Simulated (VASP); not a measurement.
# GdMn with r2SCAN: from relaxation to properties

What structure does GdMn take at this level, and what are its properties? The steps: rough relaxation of the start cell, relaxing cell and atoms (r2SCAN), density, ELF and potential (r2SCAN), band structure (r2SCAN), total and projected DOS (r2SCAN), optical spectrum (r2SCAN) and density of states (r2SCAN) with a changed input. The cell is invented: it takes the structure of COD entry 1522842, TbMg (space group 221 there), with all of its atoms replaced by other elements, volume scaled by an estimate. It may not be a known or stable phase. Left out of this account: at least 1 further run (core levels: core levels are not valid at this level).

Method: r2SCAN, spin-polarised from a ferromagnetic start; plane waves and PAW (Gd, Mn_pv); invented cell, in VASP 6.6.1.

The structure was built from a prototype and need not be the compound's stable phase.

**1. Starting point**

Before any relaxation, the start is as follows. The structure is cubic, space group Pm-3m (No. 221). The conventional cell has a = 3.559 Å, b = 3.559 Å, c = 3.559 Å, α = 90.00°, β = 90.00°, γ = 90.00°. Nearest to Gd lie 8 Mn at 3.08 Å. Nearest to Mn lie 8 Gd at 3.08 Å. It derives from TbMg. It takes the structure of COD entry 1522842, TbMg (space group 221 there), with all of its atoms replaced by other elements, volume scaled by an estimate. Farther neighbours are not listed.

Coordinates:

```xyz
2
Lattice="3.5588 0.0000 0.0000 0.0000 3.5588 0.0000 0.0000 0.0000 3.5588" Properties=species:S:1:pos:R:3 pbc="T T T"
Gd    1.7794    1.7794    1.7794
Mn    0.0000    0.0000    0.0000
```

**2. Rough relaxation of the start cell**

The start is only an estimate, so a cheap relaxation brings it near a minimum before any careful run. r2SCAN adds the kinetic-energy density, costs more than a GGA and is run with LASPH.

File INCAR:

```
SYSTEM = GdMn
PREC = Normal
ENCUT = 450
EDIFF = 1E-05
NELM = 60
ISMEAR = 0
SIGMA = 0.05
LREAL = .FALSE.
ALGO = Normal
METAGGA = R2SCAN
LASPH = .TRUE.
NBANDS = 22
ISPIN = 2
MAGMOM = 7 4
LMAXMIX = 6
LORBIT = 11
LWAVE = .FALSE.
LCHARG = .FALSE.
IBRION = 2
NSW = 40
ISIF = 3
EDIFFG = -0.04
```

File POSCAR:

```
GdMn
1.0
    3.5588280000      0.0000000000      0.0000000000
    0.0000000000      3.5588280000      0.0000000000
    0.0000000000      0.0000000000      3.5588280000
Gd Mn
1 1
Direct
    0.5000000000      0.5000000000      0.5000000000
    0.0000000000      0.0000000000      0.0000000000
```

File KPOINTS:

```
Automatic mesh
0
Gamma
5 5 5
0 0 0
```

PAW data sets: Gd and Mn_pv (PBE family, release 64).

Launch:

```bash
> mpirun -np 1 vasp_std
```

The program printed:

```text
[banner, memory and clock lines left out]
running    1 mpi-ranks, on    1 nodes
 distrk:  each k-point on    1 cores,    1 groups
 distr:  one band on    1 cores,    1 groups

 POSCAR found type information on POSCAR GdMn
 POSCAR found :  2 types and       2 ions
|                                                                             |
|               ----> ADVICE to this user running VASP <----                  |
|                                                                             |
|     You enforced a specific xc type in the INCAR file but a different       |
|     [... a line on the potential file left out ...]
|     I HOPE YOU KNOW WHAT YOU ARE DOING!                                     |
|                                                                             |

 LDA part: xc-table for (None), standard interpolation
 POSCAR, INCAR and KPOINTS ok, starting setup
 FFT: planning ... GRIDC
 FFT: planning ... GRID_SOFT
 FFT: planning ... GRID
 WAVECAR not read
 entering main loop
       N       E                     dE             d eps       ncg     rms          rms(c)
DAV:   1     0.150260949974E+03    0.15026E+03   -0.13657E+04  1286   0.597E+03
DAV:   2    -0.331607137739E+02   -0.18342E+03   -0.16732E+03  1188   0.565E+02
DAV:   3    -0.590599932501E+02   -0.25899E+02   -0.24873E+02  1566   0.159E+02
[... 16 lines left out ...]
DAV:  20    -0.556687039286E+02   -0.18645E-03   -0.24135E-04  1340   0.192E-01    0.340E+00
DAV:  21    -0.556685664283E+02    0.13750E-03   -0.14896E-04  1266   0.189E-01    0.323E+00
DAV:  22    -0.556687439294E+02   -0.17750E-03   -0.15635E-04  1144   0.163E-01    0.284E+00
DAV:  23    -0.556687346028E+02    0.93266E-05   -0.65382E-05  1260   0.110E-01
|                                                                             |
|           W    W    AA    RRRRR   N    N  II  N    N   GGGG   !!!           |
|           W    W   A  A   R    R  NN   N  II  NN   N  G    G  !!!           |
|           W    W  A    A  R    R  N N  N  II  N N  N  G       !!!           |
|           W WW W  AAAAAA  RRRRR   N  N N  II  N  N N  G  GGG   !            |
|           WW  WW  A    A  R   R   N   NN  II  N   NN  G    G                |
|           W    W  A    A  R    R  N    N  II  N    N   GGGG   !!!           |
|                                                                             |
|     Your highest band is occupied at some k-points! Unless you are          |
|     performing a calculation for an insulator or semiconductor, without     |
|     unoccupied bands, you have included TOO FEW BANDS!! Please increase     |
|     the parameter NBANDS in file INCAR to ensure that the highest band      |
|     is unoccupied at all k-points. It is always recommended to include      |
|     a few unoccupied bands to accelerate the convergence of                 |
|     molecular-dynamics runs (even for insulators or semiconductors),        |
|     since the presence of unoccupied bands improves wavefunction            |
|     prediction and helps to suppress 'band-crossings'.                      |
|                                                                             |

   1 F= -.55668735E+02 E0= -.55666673E+02  d E =-.556687E+02  mag=    10.8037
 curvature:   0.00 expect dE= 0.000E+00 dE for cont linesearch  0.000E+00
 trial: gam= 0.00000 g(F)=  0.000E+00 g(S)=  0.270E-01 ort = 0.000E+00 (trialstep = 0.100E+01)
 search vector abs. value=  0.270E-01
 bond charge predicted
       N       E                     dE             d eps       ncg     rms          rms(c)
DAV:   1    -0.571006485197E+02   -0.14319E+01   -0.16830E+01  1150   0.713E+01    0.701E+01
DAV:   2    -0.563934514863E+02    0.70720E+00   -0.18050E+01  1222   0.112E+02    0.791E+01
DAV:   3    -0.559164170710E+02    0.47703E+00   -0.10425E+00  1374   0.494E+01    0.333E+01
DAV:   4    -0.557807828501E+02    0.13563E+00   -0.37417E-01  1510   0.289E+01    0.179E+01
DAV:   5    -0.557142777436E+02    0.66505E-01   -0.13151E-01  1530   0.108E+01    0.107E+01
DAV:   6    -0.557001732167E+02    0.14105E-01   -0.42794E-02  1490   0.520E+00    0.491E+00
DAV:   7    -0.556945191827E+02    0.56540E-02   -0.15632E-02  1516   0.309E+00    0.239E+00
DAV:   8    -0.556931423628E+02    0.13768E-02   -0.93713E-03  1592   0.160E+00    0.913E-01
DAV:   9    -0.556935431235E+02   -0.40076E-03   -0.21845E-03  1676   0.562E-01    0.403E-01
DAV:  10    -0.556935595541E+02   -0.16431E-04   -0.32286E-04  1468   0.193E-01    0.469E-01
DAV:  11    -0.556935733301E+02   -0.13776E-04   -0.33150E-05  1178   0.715E-02    0.229E-01
DAV:  12    -0.556935663771E+02    0.69530E-05   -0.20421E-05   826   0.119E-01
|                                                                             |
|           W    W    AA    RRRRR   N    N  II  N    N   GGGG   !!!           |
|           W    W   A  A   R    R  NN   N  II  NN   N  G    G  !!!           |
|           W    W  A    A  R    R  N N  N  II  N N  N  G       !!!           |
|           W WW W  AAAAAA  RRRRR   N  N N  II  N  N N  G  GGG   !            |
|           WW  WW  A    A  R   R   N   NN  II  N   NN  G    G                |
|           W    W  A    A  R    R  N    N  II  N    N   GGGG   !!!           |
|                                                                             |
|     Your highest band is occupied at some k-points! Unless you are          |
|     performing a calculation for an insulator or semiconductor, without     |
|     unoccupied bands, you have included TOO FEW BANDS!! Please increase     |
|     the parameter NBANDS in file INCAR to ensure that the highest band      |
|     is unoccupied at all k-points. It is always recommended to include      |
|     a few unoccupied bands to accelerate the convergence of                 |
|     molecular-dynamics runs (even for insulators or semiconductors),        |
|     since the presence of unoccupied bands improves wavefunction            |
|     prediction and helps to suppress 'band-crossings'.                      |
|                                                                             |

   2 F= -.55693566E+02 E0= -.55692401E+02  d E =-.248318E-01  mag=    11.0805
 trial-energy change:   -0.024832  1 .order   -0.018177   -0.026952   -0.009401
 step:   1.1483(harm=  1.5356)  dis= 0.00000  next Energy=   -55.694285 (dE=-0.256E-01)
 bond charge predicted
       N       E                     dE             d eps       ncg     rms          rms(c)
DAV:   1    -0.557206150891E+02   -0.27042E-01   -0.35453E-01  1182   0.101E+01    0.839E+00
DAV:   2    -0.556962412353E+02    0.24374E-01   -0.18755E-01  1146   0.667E+00    0.672E+00
DAV:   3    -0.556947091533E+02    0.15321E-02   -0.19861E-02  1392   0.256E+00    0.289E+00
DAV:   4    -0.556947455391E+02   -0.36386E-04   -0.15766E-03  1630   0.385E-01    0.181E+00
DAV:   5    -0.556945320294E+02    0.21351E-03   -0.31390E-04  1516   0.213E-01    0.154E+00
DAV:   6    -0.556944065894E+02    0.12544E-03   -0.79579E-04  1604   0.285E-01    0.495E-01
DAV:   7    -0.556944325230E+02   -0.25934E-04   -0.20004E-04  1570   0.790E-02    0.159E-01
DAV:   8    -0.556944548923E+02   -0.22369E-04   -0.14547E-05   890   0.309E-02    0.893E-02
DAV:   9    -0.556944598842E+02   -0.49919E-05   -0.26162E-06   524   0.186E-02
|                                                                             |
|           W    W    AA    RRRRR   N    N  II  N    N   GGGG   !!!           |
|           W    W   A  A   R    R  NN   N  II  NN   N  G    G  !!!           |
|           W    W  A    A  R    R  N N  N  II  N N  N  G       !!!           |
|           W WW W  AAAAAA  RRRRR   N  N N  II  N  N N  G  GGG   !            |
|           WW  WW  A    A  R   R   N   NN  II  N   NN  G    G                |
|           W    W  A    A  R    R  N    N  II  N    N   GGGG   !!!           |
|                                                                             |
|     Your highest band is occupied at some k-points! Unless you are          |
|     performing a calculation for an insulator or semiconductor, without     |
|     unoccupied bands, you have included TOO FEW BANDS!! Please increase     |
|     the parameter NBANDS in file INCAR to ensure that the highest band      |
|     is unoccupied at all k-points. It is always recommended to include      |
|     a few unoccupied bands to accelerate the convergence of                 |
|     molecular-dynamics runs (even for insulators or semiconductors),        |
|     since the presence of unoccupied bands improves wavefunction            |
|     prediction and helps to suppress 'band-crossings'.                      |
|                                                                             |

   3 F= -.55694460E+02 E0= -.55693295E+02  d E =-.257253E-01  mag=    11.0800
 curvature:  -0.37 expect dE=-0.117E-03 dE for cont linesearch -0.117E-03
 trial: gam=-0.09690 g(F)=  0.452E-65 g(S)=  0.319E-03 ort = 0.293E-02 (trialstep = 0.103E+01)
 search vector abs. value=  0.377E-05
 reached required accuracy - stopping structural energy minimisation
```

Run time: 61 s. Hardware: 1 MPI rank of AMD EPYC 9R45, shared host; peak memory 0.12 GiB.

The logs omit lines about the potential files and the build; timing stands in the text.

OUTCAR, selected parts (step 2):

```text
ion  position               nearest neighbor table
   1  0.500  0.500  0.500-   2 3.08   2 3.08   2 3.08   2 3.08   2 3.08   2 3.08   2 3.08   2 3.08

  LATTYP: Found a simple cubic cell.
 ALAT       =     3.5588280000

 Subroutine GETGRP returns: Found 48 space group operations
 (whereof 48 operations were pure point group operations)

The static configuration has the point symmetry O_h .

 Found     10 irreducible k-points:

   k-points           NKPTS =     10   k-points in BZ     NKDIM =     10   number of bands    NBANDS=     22

   dimension x,y,z NGX =    18 NGY =   18 NGZ =   18
   dimension x,y,z NGXF=    36 NGYF=   36 NGZF=   36

   ENCUT  =  450.0 eV  33.07 Ry    5.75 a.u.   6.16  6.16  6.16*2*pi/ulx,y,z

   NELECT =      31.0000    total number of electrons

 k-points in reciprocal lattice and weights: Automatic mesh
   0.00000000  0.00000000  0.00000000       0.008
   0.20000000  0.00000000  0.00000000       0.048
   0.40000000  0.00000000  0.00000000       0.048
   0.20000000  0.20000000  0.00000000       0.096
   0.40000000  0.20000000  0.00000000       0.192
   0.40000000  0.40000000  0.00000000       0.096
   0.20000000  0.20000000  0.20000000       0.064
   0.40000000  0.20000000  0.20000000       0.192
   0.40000000  0.40000000  0.20000000       0.192
   0.40000000  0.40000000  0.40000000       0.064

 average (electrostatic) potential at core
       1 -48.2141       2 -75.7958

 E-fermi :   4.4030

 spin component 1
 k-point     1 :       0.0000    0.0000    0.0000
  band No.  band energies     occupation
    ...
     16       0.5344      1.00000
     17       0.5344      1.00000
     18       1.2051      1.00000
     19       1.2051      1.00000
     20       1.2051      1.00000
     21       5.2950      0.00000
     22       5.2950      0.00000

 k-point     2 :       0.2000    0.0000    0.0000
  band No.  band energies     occupation
    ...
     16       0.7031      1.00000
     17       0.7458      1.00000
     18       1.1941      1.00000
     19       1.1941      1.00000
     20       1.2633      1.00000
     21       5.0711      0.00000
     22       5.1901      0.00000

 k-point     3 :       0.4000    0.0000    0.0000
  band No.  band energies     occupation
    ...
     17       1.1170      1.00000
     18       1.1847      1.00000
     19       1.1847      1.00000
     20       1.3577      1.00000
     21       3.2670      1.00000
     22       4.9896      0.00000

 k-point     4 :       0.2000    0.2000    0.0000
  band No.  band energies     occupation
    ...
     16       0.7915      1.00000
     17       0.9431      1.00000
     18       1.0911      1.00000
     19       1.1951      1.00000
     20       1.2959      1.00000
     21       4.9734      0.00000
     22       5.2772      0.00000

 k-point     5 :       0.4000    0.2000    0.0000
  band No.  band energies     occupation
    ...
     17       1.0543      1.00000
     18       1.1840      1.00000
     19       1.2065      1.00000
     20       1.6956      1.00000
     21       3.3714      1.00000
     22       5.4144      0.00000

 k-point     6 :       0.4000    0.4000    0.0000
  band No.  band energies     occupation
    ...
     17       0.8792      1.00000
     18       0.9502      1.00000
     19       1.6443      1.00000
     20       2.2756      1.00000
     21       4.2207      1.00000
     22       5.1382      0.00000

  Total        0.0663533      0.0663533      0.0663533      0.0000000      0.0000000      0.0000000
  in kB        2.2429140      2.2429140      2.2429140      0.0000000      0.0000000      0.0000000
  external PRESSURE =       2.2429140 kB  Pullay stress =       0.0000000 kB

  energy-cutoff  :      450.00
  volume of cell :       47.40
      direct lattice vectors                 reciprocal lattice vectors
     3.618985277  0.000000000  0.000000000     0.276320549 -0.000000000  0.000000000
     0.000000000  3.618985277  0.000000000    -0.000000000  0.276320549 -0.000000000
    -0.000000000  0.000000000  3.618985277    -0.000000000 -0.000000000  0.276320549

 POSITION                                       TOTAL-FORCE (eV/Angst)
 -----------------------------------------------------------------------------------
      1.80949      1.80949      1.80949        -0.000000      0.000000      0.000000
      0.00000      0.00000      0.00000         0.000000     -0.000000      0.000000
 -----------------------------------------------------------------------------------
    total drift:                                0.000000     -0.000000     -0.000000

  FREE ENERGIE OF THE ION-ELECTRON SYSTEM (eV)
  ---------------------------------------------------
  free  energy   TOTEN  =       -55.6944598842 eV

  energy  without entropy=      -55.6921296242  energy(sigma->0) =      -55.69329475

 reached required accuracy - stopping structural energy minimisation

 total charge
# of ion       s       p       d       f       tot
--------------------------------------------------
    1        2.068   5.616   0.554   6.971  15.208
    2        0.399   6.201   4.842   0.000  11.441
--------------------------------------------------
tot          2.467  11.816   5.396   6.971  26.649

 magnetization (x)
# of ion       s       p       d       f       tot
--------------------------------------------------
    1       -0.009  -0.117  -0.018   6.858   6.713
    2        0.057   0.035   3.912   0.000   4.004
--------------------------------------------------
tot          0.048  -0.082   3.893   6.858  10.717

[... 6 further parts left out ...]
```

CONTCAR:

```
GdMn
   1.00000000000000
     3.6189852773177327    0.0000000000000000    0.0000000000000000
     0.0000000000000000    3.6189852773177322    0.0000000000000000
    -0.0000000000000000    0.0000000000000000    3.6189852773177327
  Gd              Mn
     1     1
Direct
     0.5000000000000000    0.5000000000000000    0.5000000000000000
     0.0000000000000000    0.0000000000000000    0.0000000000000000
```

The magnetic state follows from one typed start and may not be the lowest. The k-mesh is coarse for a metal. Without U or exact exchange f electrons of an open shell on Gd come out too delocalised, which can shrink the cell and pin f bands at the Fermi level. SCAN-type functionals tend to overstate the moments of itinerant magnets. This relaxation is a rough one on cheap settings, only to bring the start near its minimum. The PAW data sets were made with PBE, which is usual practice but a small mismatch for other functionals. The run keeps the 48 symmetry operations of its start, so it cannot find a distortion of lower symmetry.

Relaxation path:

```
step  energy less that of the first step (eV)  largest force (eV/Å)  pressure (GPa)  volume (Å³)
   1                                   0.0000                0.0000            2.17        45.07
   2                                  -0.0248                0.0000            0.72        47.09
   3                                  -0.0257                0.0000            0.22        47.40
```

```
conventional cell, symmetrised  before  after  change
                         a (Å)   3.559  3.619  +1.7 %
                         b (Å)   3.559  3.619  +1.7 %
                         c (Å)   3.559  3.619  +1.7 %
              volume (Å³/atom)   22.54  23.70  +5.2 %
```

Final coordinates:

```
Gd Mn
1.0
     3.61899    0.00000    0.00000
     0.00000    3.61899    0.00000
     0.00000    0.00000    3.61899
Gd Mn
1 1
Cartesian
  1.8095 1.8095 1.8095
  0.0000 0.0000 0.0000
```

This step gave:

```
electrons                                         : 31
bands                                             : 22
irreducible k-points                              : 10
symmetry operations                               : 48
free energy (TOTEN)                               : -55.6945 eV
energy at zero smearing                           : -55.6933 eV
Fermi energy                                      : 4.403 eV
pressure                                          : 0.2243 GPa
moment of the cell, from the last line of the log : 11.08 μB
metallic, judged on the points sampled            : yes
SCF cycles over all ionic steps                   : 44
```

Spin moment in the PAW sphere by atom:

```
atom  spin moment in the PAW sphere (μB)
 Gd1                                6.71
 Mn2                                4.00
```

It ends with forces that vanish by symmetry and a pressure of 0.22 GPa.

**A check: too few bands**

The log of the cell relaxation in step 2 has this warning:

```text
|     Your highest band is occupied at some k-points! Unless you are          |
|     performing a calculation for an insulator or semiconductor, without     |
|     unoccupied bands, you have included TOO FEW BANDS!! Please increase     |
|     the parameter NBANDS in file INCAR to ensure that the highest band      |
|     is unoccupied at all k-points. It is always recommended to include      |
|     a few unoccupied bands to accelerate the convergence of                 |
|     molecular-dynamics runs (even for insulators or semiconductors),        |
|     since the presence of unoccupied bands improves wavefunction            |
|     prediction and helps to suppress 'band-crossings'.                      |
```

With 22 bands, the top one holds electrons at some k points. With no empty band above it, the run can't tell whether further states should hold some too. If they should, the Fermi level and all that follows from it are off.

The rerun has more bands. Changes to INCAR:

```diff
-NBANDS = 22
+NBANDS = 40
+KPAR = 2
```

KPAR shares the k points among the ranks. Started by `mpirun -np 2 vasp_std`, it ends with:

```text
DAV:  14    -0.556944803924E+02   -0.19145E-04   -0.38344E-05  2272   0.835E-02    0.444E-01
DAV:  15    -0.556945033124E+02   -0.22920E-04   -0.13830E-05  2064   0.284E-02    0.937E-02
DAV:  16    -0.556945124693E+02   -0.91569E-05   -0.21042E-05  1832   0.110E-01
   2 F= -.55694512E+02 E0= -.55693347E+02  d E =-.257771E-01  mag=    11.0805
 trial-energy change:   -0.025777  1 .order   -0.019548   -0.036576   -0.002521
 step:   1.0347(harm=  1.0740)  dis= 0.00000  next Energy=   -55.694556 (dE=-0.258E-01)
 reached required accuracy - stopping structural energy minimisation
```

The runs of the test:

| run | bands | energy (eV) | Fermi energy (eV) | volume (Å³/atom) | lattice constant a (Å) | wall time |
| --- | --- | --- | --- | --- | --- | --- |
| first run | 22 | -55.6933 | 4.403 | 23.699 | 3.619 | 61 s |
| the same again | 22 | -55.6933 | 4.403 | 23.699 | 3.619 | 59 s |
| test | 32 | -55.6933 | 4.404 | 23.693 | 3.619 | 54 s |
| rerun | 40 | -55.6933 | 4.399 | 23.716 | 3.620 | 64 s |

The last step of the series changes these results by at most 0.005 eV, 0.024 Å³/atom and 0.002 Å, which is about how well the rerun is converged in this setting. The warning on the bands is gone from the rerun's log. The first run was on 1 MPI rank of AMD EPYC 9R45 (Zen 5), shared host. The new runs used another build of VASP 6.6.1, on 2 MPI ranks of AMD EPYC (Zen 4) in a virtual machine, shared host.

The Fermi energy goes from 4.403 to 4.399 eV and the volume goes from 23.699 to 23.716 Å³/atom (+0.1 %). The other numbers above are still those of the first settings.

(Part 1 of 5 ends here.)

[Lines on the potential files, build, host, timing and source positions are cut from VASP's logs without a mark.]

[Logs are printed without paths, hosts, clocks, repeated set-up lines and the standing remarks that a program may print on its own settings, such as how far it seeks lower states.]

[Hosts, paths, dates, database ids (printed as entryN), source tags and the programs' standing remarks are cut or masked in the printed files.]

[In band tables of VASP the shares of atoms and orbitals are scaled to a sum of 1 inside the atoms' spheres.]
